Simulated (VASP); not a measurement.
A run of VASP 6.6.1 is set up as follows.

File INCAR:

```
SYSTEM = Mg
PREC = Accurate ; ENCUT = 600
EDIFF = 1E-7 ; ISMEAR = 0
SIGMA = 0.1 ; LREAL = .FALSE.
LASPH = .TRUE. ; NELM = 120
ALGO = Normal ; ISIF = 3
LWAVE = .FALSE. ; LCHARG = .FALSE.
GGA = CA ; IBRION = 2
NSW = 100 ; EDIFFG = -0.005
GGA_COMPAT = .FALSE. ; NELMIN = 4
```

KPOINTS

```
Automatic mesh
0
G
  15 15 8
  0 0 0
```

Contents of POSCAR:

```
Mg
1.0
    3.2093000000      0.0000000000      0.0000000000
   -1.6046500000      2.7793353284      0.0000000000
    0.0000000000      0.0000000000      5.2103000000
Mg
2
Direct
    0.3333333333      0.6666666667      0.2500000000
    0.6666666667      0.3333333333      0.7500000000
```

Potentials or basis: VASP PAW LDA potentials, release 64 (Mg_sv).

Launch:

```sh
$ cat potpaw_LDA.64/Mg_sv/POTCAR > POTCAR
$ mpirun -np 1 vasp_std > vasp.out
```

Problem. Predict the relaxed cell.

Solution. a = 3.134 Å, b = 3.134 Å, c = 5.015 Å, α = 90.00°, β = 90.00°, γ = 120.00°.

Problem. Predict the relaxed volume.

Solution. 21.33 Å³/atom.

Problem. What does it give for the band gap on the k mesh?

Solution. Zero (bands 10 and 11 overlap by 2.03 eV).

Step by step:
```
step  energy change (eV)  largest force (eV/Å)  pressure (GPa)  volume (Å³)
   1              0.0000                0.0000           -2.81        46.47
   2             -0.0331                0.0000           -0.96        43.78
   3             -0.0368                0.0000           -0.03        42.69
   4             -0.0368                0.0000            0.05        42.61
   5             -0.0370                0.0000            0.07        42.62
   6             -0.0370                0.0000            0.08        42.63
   7             -0.0370                0.0000           -0.07        42.72
   8             -0.0371                0.0000            0.00        42.67
```

Caveat: the cutoff is under 1.25 times the usual one of these potentials, so pressure, stress and relaxed cells hold a basis-set (Pulay) error. LDA usually gives volumes a few per cent too small.

A second look at the settings:

There is a fault in the input of the VASP run above. ENCUT = 600 eV leaves little margin over the default cutoff (ENMAX) of the Mg_sv potential. An incomplete basis shows most in the stress, where it acts as a false pressure (Pulay stress), and so also in a relaxed cell. The usual choice for stresses is about 1.3 times the largest ENMAX.

So the calculation was run again with this line in the INCAR, and nothing else changed:

```
ENCUT = 650
```

|  | first run | second run |
| --- | --- | --- |
| relaxed volume per atom (Å³) | 21.33 | 21.23 |
| relaxed length of the first cell vector (Å) | 3.134 | 3.128 |
| relaxed length of the third cell vector (Å) | 5.015 | 5.009 |

With the change the relaxed volume per atom shrinks by 0.10 Å³ (0.5 %). As far as this setting goes, the second run's values are the better ones. But the second run ends far from its input cell, whose plane waves it kept, so it should be relaxed again from there. The other settings and the input cell are as before, and weren't tested.

Both runs used VASP 6.6.1, the later one in a build with local bug fixes that don't change this comparison. The second took 164 s on one core of an Intel Xeon 6975P-C, on a shared host.
